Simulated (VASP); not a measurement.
# B (P-3m1) in VASP: a series of runs

Runs on B. Level: PBE. Tasks: relaxation of cell and atoms, single point.

Everything below comes from runs of VASP 6.6.1. Logs are shortened: lines on timing, memory, paths and dates and some standing lists are left out, and cuts for length are marked.

## 1. The cell of the first run

The structure is trigonal, space group P-3m1 (No. 164). Conventional cell: a = 2.397 Å, b = 2.397 Å, c = 9.257 Å, α = 90.00°, β = 90.00°, γ = 120.00°. Within 2.5 Å of B (site symmetry 3m) lie 12 B at 1.90 to 2.40 Å. B (site symmetry 3m) has 12 B at 1.92 to 2.40 Å within 2.5 Å. Within 2.5 Å of B (site symmetry 3m) lie 12 B at 1.89 to 2.40 Å. Within 2.5 Å of B (site symmetry -3m) lie 12 B at 1.89 to 2.40 Å.

## 2. Relaxation of cell and atoms, PBE

Input file INCAR:

```
SYSTEM = B
PREC = Accurate ; ENCUT = 600
EDIFF = 1E-7 ; ISMEAR = 0
SIGMA = 0.1 ; LREAL = .FALSE.
LASPH = .TRUE. ; NELM = 100
ALGO = Normal ; ISIF = 3
LWAVE = .FALSE. ; LCHARG = .FALSE.
GGA = PE ; IBRION = 2
NSW = 90 ; EDIFFG = -0.04
```

Input file KPOINTS:

```
Automatic mesh
0
G
  12 12 2
  0 0 0
```

Input file POSCAR:

```
B
1.0
    2.3968587606      0.0000000000      0.0000000000
   -1.1984293803      2.0757405760      0.0000000000
    0.0000000000      0.0000000000      9.2569210259
B
7
Direct
    0.3333333333      0.6666666667      0.7808725370
    0.6666666667      0.3333333333      0.9241937610
    0.3333333333      0.6666666667      0.0758062390
    0.6666666667      0.3333333333      0.2191274630
    0.3333333333      0.6666666667      0.3604430248
    0.0000000000      0.0000000000      0.5000000000
    0.6666666667      0.3333333333      0.6395569752
```

Potentials or basis: VASP PAW PBE potentials, release 64 (B).

Started as:

```sh
$ cat potpaw_PBE.64/B/POTCAR > POTCAR
$ mpirun -np 1 vasp_std > vasp.out
```

OUTCAR:

```text
SYSTEM = B
   PREC = Accurate
   ENCUT = 600
   EDIFF = 1E-7
   ISMEAR = 0
   LREAL = .FALSE.
   LASPH = .TRUE.
   NELM = 100
   ISIF = 3
   GGA = PE
   IBRION = 2
   NSW = 90
   EDIFFG = -0.04

 ion  position               nearest neighbor table
   1  0.333  0.667  0.781-   7 1.90   7 1.90   7 1.90   2 1.92   2 1.92   2 1.92
   2  0.667  0.333  0.924-   1 1.92   1 1.92   1 1.92   3 1.97   3 1.97   3 1.97
   3  0.333  0.667  0.076-   4 1.92   4 1.92   4 1.92   2 1.97   2 1.97   2 1.97
   4  0.667  0.333  0.219-   5 1.90   5 1.90   5 1.90   3 1.92   3 1.92   3 1.92
   5  0.333  0.667  0.360-   6 1.89   6 1.89   6 1.89   4 1.90   4 1.90   4 1.90
   6  0.000  0.000  0.500-   5 1.89   7 1.89   7 1.89   5 1.89   7 1.89   5 1.89
   7  0.667  0.333  0.640-   6 1.89   6 1.89   6 1.89   1 1.90   1 1.90   1 1.90

  LATTYP: Found a hexagonal cell.
 ALAT       =     2.3968587606
 C/A-ratio  =     3.8621053431

  Lattice vectors:

 A1 = (   2.3968587606,   0.0000000000,   0.0000000000)
 A2 = (  -1.1984293803,   2.0757405760,   0.0000000000)
 A3 = (   0.0000000000,   0.0000000000,   9.2569210259)

Analysis of symmetry for initial positions (statically):
=====================================================================
 Subroutine PRICEL returns:
 Original cell was already a primitive cell.

 Routine SETGRP: Setting up the symmetry group for a
 hexagonal supercell.

 Subroutine GETGRP returns: Found 12 space group operations
 (whereof 12 operations were pure point group operations)
 out of a pool of 24 trial point group operations.

The static configuration has the point symmetry D_3d.

Analysis of symmetry for dynamics (positions and initial velocities):
=====================================================================
 Subroutine PRICEL returns:
 Original cell was already a primitive cell.

 Routine SETGRP: Setting up the symmetry group for a
 hexagonal supercell.

 Subroutine GETGRP returns: Found 12 space group operations
 (whereof 12 operations were pure point group operations)
 out of a pool of 24 trial point group operations.

The dynamic configuration has the point symmetry D_3d.

 Subroutine INISYM returns: Found 12 space group operations
 (whereof 12 operations are pure point group operations),
 and found     1 'primitive' translations

----------------------------------------------------------------------------------------

                                     Primitive cell

[... 130 lines left out ...]
   LRPA    =     F    only Hartree local field effects (RPA)
 conjugate gradient relaxation of ions
 non-spin polarized calculation
 Gauss-broadening in eV      SIGMA  =   0.10
  energy-cutoff  :      600.00
  volume of cell :       46.06
 maximum number of plane-waves:      1552
 NGX is ok and might be reduce to    20
   NGX =  9   NGY =  9   NGZ = 37

--------------------------------------- Ionic step        1  -------------------------------------------

 number of electron      21.0000000 magnetization

 Free energy of the ion-electron system (eV)
  ---------------------------------------------------
  ext. energy  EPLUGINS =         0.00000000
  ---------------------------------------------------
  free energy    TOTEN  =       -37.50837827 eV

  energy without entropy =      -37.49444590  energy(sigma->0) =      -37.50141208

------------------------ aborting loop because EDIFF is reached ----------------------------------------

  FORCE on cell =-STRESS in cart. coord.  units (eV):
  Direction    XX          YY          ZZ          XY          YZ          ZX
  --------------------------------------------------------------------------------------
  -------------------------------------------------------------------------------------
  Total       -0.6424839     -0.6424839      1.3388109      0.0000000      0.0000000      0.0000000
  in kB      -22.3506800    -22.3506800     46.5744501      0.0000000      0.0000000      0.0000000
  external PRESSURE =       0.6243633 kB  Pullay stress =       0.0000000 kB
[... 104 lines left out ...]
  FREE ENERGIE OF THE ION-ELECTRON SYSTEM (eV)
  ---------------------------------------------------
  free  energy   TOTEN  =       -37.5606043318 eV

  energy  without entropy=      -37.5548762339  energy(sigma->0) =      -37.55774028

[... ionic steps 4 to 9 ...]

--------------------------------------- Ionic step       10  -------------------------------------------

 number of electron      21.0000000 magnetization

------------------------ aborting loop because EDIFF is reached ----------------------------------------
[... 77 lines left out ...]
--------------------------------------- Ionic step       12  -------------------------------------------

 number of electron      21.0000000 magnetization

 Free energy of the ion-electron system (eV)
  ---------------------------------------------------
  ext. energy  EPLUGINS =         0.00000000
  ---------------------------------------------------
  free energy    TOTEN  =       -37.58393489 eV

  energy without entropy =      -37.57752193  energy(sigma->0) =      -37.58072841

 E-fermi :   8.7775     XC(G=0): -12.5630

 val. band max:        8.7721110775   @ k =   0.4167   0.0833   0.5000
 cond. band min:       8.8801359151   @ k =   0.2500   0.2500   0.0000
 fundamental gap:      0.1080248376
 Fermi energy:         8.7774796046

 k-point     1 :       0.0000    0.0000    0.0000
  band No.  band energies     occupation
      1      -8.7248      2.00000
      2      -7.4402      2.00000
      3      -7.3568      2.00000
      4      -3.5647      2.00000
      5      -3.5204      2.00000
      6       2.1978      2.00000
      7       2.4510      2.00000
      8      13.9732      0.00000
      9      15.1750      0.00000
     10      15.3134      0.00000
     11      15.3134      0.00000
     12      15.4566      0.00000
     13      15.4566      0.00000
     14      16.9098      0.00000
[... 377 lines left out ...]
      1      -5.2272      2.00000
      2      -4.9801      2.00000
      3      -2.6321      2.00000
      4      -2.5338      2.00000
      5       2.0481      2.00000
      6       2.1367      2.00000
      7       4.4603      2.00000
      8       5.1458      2.00000
      9       7.1886      2.00000
     10       7.8036      2.00000
     11       8.6613      1.89949
     12      10.8397      0.00000
     13      11.1870      0.00000
     14      12.5829      0.00000

 [... further k-points ...]
[... 5 lines left out ...]
  --------------------------------------------------------------------------------------
  -------------------------------------------------------------------------------------
  Total       -0.0858401     -0.0858401      0.0120865      0.0000000      0.0000000      0.0000000
  in kB       -3.0323538     -3.0323538      0.4269627      0.0000000      0.0000000      0.0000000
  external PRESSURE =      -1.8792483 kB  Pullay stress =       0.0000000 kB
[... 22 lines left out ...]
  FREE ENERGIE OF THE ION-ELECTRON SYSTEM (eV)
  ---------------------------------------------------
  free  energy   TOTEN  =       -37.5839348864 eV

  energy  without entropy=      -37.5775219349  energy(sigma->0) =      -37.58072841

 reached required accuracy - stopping structural energy minimisation
```

OSZICAR:

```text
N       E                     dE             d eps       ncg     rms          rms(c)
DAV:   1     0.524403786116E+02    0.52440E+02   -0.10755E+04  1064   0.151E+03
DAV:   2    -0.328909467668E+02   -0.85331E+02   -0.82744E+02  1410   0.241E+02
DAV:   3    -0.376875021935E+02   -0.47966E+01   -0.46219E+01  1512   0.451E+01
[... 115 lines left out ...]
DAV:   2    -0.375839574990E+02    0.34556E-04   -0.18956E-03  1370   0.344E-01    0.226E-02
DAV:   3    -0.375839382442E+02    0.19255E-04   -0.28694E-04  1416   0.117E-01    0.147E-02
DAV:   4    -0.375839356139E+02    0.26302E-05   -0.24567E-05  1346   0.410E-02    0.774E-03
DAV:   5    -0.375839349024E+02    0.71152E-06   -0.35161E-06  1274   0.163E-02    0.137E-03
DAV:   6    -0.375839348864E+02    0.15965E-07   -0.21165E-07   968   0.340E-03
  12 F= -.37583935E+02 E0= -.37580728E+02  d E =-.498907E-03
```

Run time: 5.2 min. Hardware: 1 thread of Intel Xeon 6975P-C, shared host; peak memory 0.18 GiB.

What came out:

```
Free energy                            : -37.5839 eV
Relaxed volume                         : 6.48 Å³/atom
Relaxed cell                           : a = 2.339 Å, b = 2.339 Å, c = 9.576 Å, α = 90.00°, β = 90.00°, γ = 120.00°
Space group after relaxing (to 0.05 Å) : P-3m1 (No. 164)
Energy gained by relaxing              : 10.8 meV/atom
Ionic steps                            : 12
Pressure after relaxing                : -0.2 GPa
Largest force after relaxing           : 0.027 eV/Å
```

Forces in eV/Å, atoms in the order of the input:
```
B    0.000  0.000  0.027
B    0.000  0.000  0.001
B    0.000  0.000 -0.001
B    0.000  0.000 -0.027
B    0.000  0.000 -0.008
B    0.000  0.000  0.000
B    0.000  0.000  0.008
```

Stress tensor (GPa, compression positive):
```
-0.30  0.00  0.00
 0.00 -0.30  0.00
 0.00  0.00  0.04
```

Step by step:
```csv
step,energy change (eV),largest force (eV/Å),pressure (GPa),volume (Å³)
1,0.0000,0.1660,0.06,46.06
2,-0.0231,0.1054,-0.59,46.07
3,-0.0522,0.3135,-2.87,46.08
4,-0.0543,0.2121,-2.16,46.08
5,-0.0550,0.2438,-2.35,46.08
6,-0.0657,0.2792,-1.00,45.56
7,-0.0658,0.2804,-0.83,45.50
8,-0.0723,0.1600,0.35,45.28
9,-0.0731,0.0958,0.97,45.17
10,-0.0749,0.0614,-0.02,45.35
11,-0.0751,0.0621,-0.36,45.41
12,-0.0756,0.0265,-0.19,45.35
```

Final structure:
```
B
1.0
     2.33864    0.00000    0.00000
    -1.16932    2.02532    0.00000
     0.00000    0.00000    9.57552
B
7
Direct
  0.33333 0.66667 0.77971
  0.66667 0.33333 0.92487
  0.33333 0.66667 0.07513
  0.66667 0.33333 0.22029
  0.33333 0.66667 0.36251
  0.00000 0.00000 0.50000
  0.66667 0.33333 0.63749
```

Caveat: the bands computed are all filled at some k points, so no gap is given.

## 3. Single point, PBE

This run uses another cell than the first one, of 6.49 Å³/atom, 0.987 times its volume.

Input file INCAR:

```
SYSTEM = B
PREC     = Accurate       ! precision mode
ENCUT    = 520            ! plane-wave cutoff, eV
EDIFF    = 1E-7           ! SCF threshold, eV
ISMEAR   = 0              ! smearing method
SIGMA    = 0.1            ! smearing width, eV
LREAL    = .False.        ! projectors in reciprocal space
LASPH    = .True.         ! aspherical terms in the spheres
NELM     = 100            ! most SCF steps
ALGO     = Normal         ! electronic algorithm
ISIF     = 2              ! what is computed and relaxed
LWAVE    = .False.        ! write WAVECAR
LCHARG   = .True.         ! write CHGCAR
GGA      = PE             ! functional
LELF     = .True.         ! ELF
LVHAR    = .True.       
NBANDS   = 20             ! bands
```

Input file KPOINTS:

```
regular mesh
0
Gamma
  18 18 4
  0 0 0
```

Input file POSCAR:

```
B
1.0
    2.3511630953      0.0000000000      0.0000000000
   -1.1755815476      2.0361669690      0.0000000000
    0.0000000000      0.0000000000      9.4936397411
B
7
Direct
    0.3333333333      0.6666666667      0.7806833793
    0.6666666667      0.3333333333      0.9241602150
    0.3333333333      0.6666666667      0.0758397850
    0.6666666667      0.3333333333      0.2193166207
    0.3333333333      0.6666666667      0.3617941609
    0.0000000000      0.0000000000      0.5000000000
    0.6666666667      0.3333333333      0.6382058391
```

Potentials or basis: VASP PAW PBE potentials, release 64 (B).

Started as:

```sh
$ cat potpaw_PBE.64/B/POTCAR > POTCAR
$ mpirun -np 1 vasp_std > vasp.out
```

Wall time 2.8 min (1 thread of Intel Xeon 6975P-C, shared host); peak memory 0.21 GiB.

Results (log left out):

| Quantity | Value |
| --- | --- |
| Free energy | -37.5854 eV |
| Pressure | -0.1 GPa |

Stress tensor (GPa, compression positive):
```
-0.13  0.00  0.00
 0.00 -0.13  0.00
 0.00  0.00  0.01
```

Levels at points of the mesh, in eV from the Fermi level:
```csv
k point,band 8,band 9,band 10,band 11,band 12,band 13,band 14,band 15
"(0.00, 0.00, 0.00)",5.72,6.32,6.32,6.51,6.51,6.85,7.95,7.95
"(0.50, 0.00, 0.00)",-4.95,-3.44,-2.58,0.04,0.88,1.87,2.06,2.35
"(0.00, 0.00, 0.50)",3.83,6.20,6.20,6.95,6.95,7.15,7.15,9.40
"(0.50, 0.00, 0.50)",-5.58,-2.35,-1.53,-1.30,0.12,1.13,1.44,3.20
```

## 4. Relaxation of cell and atoms, PBE

This run uses another cell than the first one, of 6.48 Å³/atom, 0.984 times its volume.

Input file INCAR:

```
SYSTEM = B
ALGO = Normal
EDIFF = 1E-7
EDIFFG = -0.01
ENCUT = 600
GGA = PE
IBRION = 2
ISIF = 3
ISMEAR = 0
LASPH = .TRUE.
LCHARG = .FALSE.
LREAL = .FALSE.
LWAVE = .FALSE.
NELM = 60
NSW = 100
PREC = Accurate
SIGMA = 0.1
```

Input file KPOINTS:

```
k-points
0
G
  18 18 4
  0 0 0
```

Input file POSCAR:

```
B
1.0
    2.3373607091      0.0000000000      0.0000000000
   -1.1686803545      2.0242137519      0.0000000000
    0.0000000000      0.0000000000      9.5809874170
B
7
Direct
    0.3333333333      0.6666666667      0.7801570479
    0.6666666667      0.3333333333      0.9250676333
    0.3333333333      0.6666666667      0.0749323667
    0.6666666667      0.3333333333      0.2198429521
    0.3333333333      0.6666666667      0.3622645037
    0.0000000000      0.0000000000      0.5000000000
    0.6666666667      0.3333333333      0.6377354963
```

Started as:

```sh
$ cat potpaw_PBE.64/B/POTCAR > POTCAR
$ mpirun -np 1 vasp_std > vasp.out
```

Wall time 9.9 min (1 thread of Intel Xeon 6975P-C, shared host); peak memory 0.23 GiB.

It converged, with:

```yaml
Free_energy: -37.5909 eV
Relaxed_volume: 6.49 Å³/atom
Relaxed_cell: a = 2.350 Å, b = 2.350 Å, c = 9.493 Å, α = 90.00°, β = 90.00°, γ = 120.00°
Space_group_after_relaxing_to_0.05_Å: P-3m1 (No. 164)
Energy_gained_by_relaxing: 0.8 meV/atom
Ionic_steps: 8
Pressure_after_relaxing: 0.0 GPa
Largest_force_after_relaxing: 0.009 eV/Å
```

Forces in eV/Å, atoms in the order of the input:
```
B    0.000  0.000 -0.006
B    0.000  0.000 -0.009
B    0.000  0.000  0.009
B    0.000  0.000  0.006
B    0.000  0.000  0.004
B    0.000  0.000  0.000
B    0.000  0.000 -0.004
```

Step by step:
| step | energy change (eV) | largest force (eV/Å) | pressure (GPa) | volume (Å³) |
| --- | --- | --- | --- | --- |
| 1 | 0.0000 | 0.0444 | -0.51 | 45.33 |
| 2 | -0.0035 | 0.0341 | 0.55 | 45.19 |
| 3 | -0.0037 | 0.0379 | 0.92 | 45.15 |
| 4 | -0.0052 | 0.0385 | 0.14 | 45.36 |
| 5 | -0.0052 | 0.0370 | -0.06 | 45.41 |
| 6 | -0.0052 | 0.0364 | -0.14 | 45.43 |
| 7 | -0.0054 | 0.0179 | -0.04 | 45.41 |
| 8 | -0.0054 | 0.0087 | 0.02 | 45.40 |

Final structure:
```cif
data_structure
_symmetry_space_group_name_H-M 'P 1'
_symmetry_Int_Tables_number 1
_cell_length_a 2.3501
_cell_length_b 2.3501
_cell_length_c 9.4930
_cell_angle_alpha 90.000
_cell_angle_beta 90.000
_cell_angle_gamma 120.000
_cell_volume 45.40
loop_
_atom_site_label
_atom_site_type_symbol
_atom_site_fract_x
_atom_site_fract_y
_atom_site_fract_z
_atom_site_occupancy
B1 B 0.33333 0.66667 0.78084 1
B2 B 0.66667 0.33333 0.92434 1
B3 B 0.33333 0.66667 0.07566 1
B4 B 0.66667 0.33333 0.21916 1
B5 B 0.33333 0.66667 0.36169 1
B6 B 0.00000 0.00000 0.50000 1
B7 B 0.66667 0.33333 0.63831 1
```

Levels at points of the mesh, in eV from the Fermi level:
| k point | band 9 | band 10 | band 11 | band 12 | band 13 | band 14 |
| --- | --- | --- | --- | --- | --- | --- |
| (0.00, 0.00, 0.00) | 6.33 | 6.33 | 6.52 | 6.52 | 6.83 | 7.96 |
| (0.50, 0.00, 0.00) | -3.45 | -2.58 | 0.03 | 0.89 | 1.86 | 2.05 |
| (0.00, 0.00, 0.50) | 6.21 | 6.21 | 6.96 | 6.96 | 7.16 | 7.16 |
| (0.50, 0.00, 0.50) | -2.36 | -1.54 | -1.31 | 0.12 | 1.13 | 1.43 |

Caveat: the bands computed are all filled at some k points, so no gap is given.

## 5. Overview

```csv
task,cell,k mesh,cutoff (eV),pressure (GPa),relaxed volume (Å³/atom),largest force (eV/Å)
relaxation of cell and atoms,"relaxed from a = 2.397, b = 2.397, c = 9.257 Å, angles 90.0, 90.0, 120.0°, 7 atoms",12 × 12 × 2,600,-0.2,6.48,0.03
single point,"a = 2.351, b = 2.351, c = 9.494 Å, angles 90.0, 90.0, 120.0°, 7 atoms",18 × 18 × 4,520,-0.1,-,-
relaxation of cell and atoms,"relaxed from a = 2.337, b = 2.337, c = 9.581 Å, angles 90.0, 90.0, 120.0°, 7 atoms",18 × 18 × 4,600,0.0,6.49,0.01
```

Alike in all rows: level PBE; potentials or basis VASP PAW PBE potentials, release 64 (B); no spin polarisation; smearing gaussian 0.1 eV.

Caveats: the bands computed are all filled at some k points, so no gap is given (some runs).

Total energies depend on the potentials used, so only differences within one code and one set of settings carry meaning.

A closer look at the VASP input:

There is a warning in the output of some of the VASP runs behind these results:

```
Your highest band is occupied at some k-points! Unless you are
performing a calculation for an insulator or semiconductor, without
unoccupied bands, you have included TOO FEW BANDS!! Please increase
the parameter NBANDS in file INCAR to ensure that the highest band
is unoccupied at all k-points. It is always recommended to include
a few unoccupied bands to accelerate the convergence of
molecular-dynamics runs (even for insulators or semiconductors),
since the presence of unoccupied bands improves wavefunction
prediction and helps to suppress 'band-crossings'.
```

With so few bands the highest one wasn't always empty. A run without an empty band can't tell whether further states should be occupied, and if they should, its results are off.

The runs in the next table were repeated with the change shown and all else as before. The warning no longer appears. No other runs are compared here.

| run | change | quantity | first run | second run |
| --- | --- | --- | --- | --- |
| B, PBE, 12×12×2 mesh | NBANDS default → 20 | energy per atom, σ → 0 (eV) | -5.3687 | -5.3693 |
| B, PBE, 18×18×4 mesh | NBANDS default → 20 | energy per atom, σ → 0 (eV) | -5.3695 | -5.3696 |

The values in the table hardly move, which could only be known by checking.

All runs used VASP 6.6.1, the later ones in a build with local bug fixes. The second runs took 108 s to 231 s each on one core of an Intel Xeon, on a shared host.
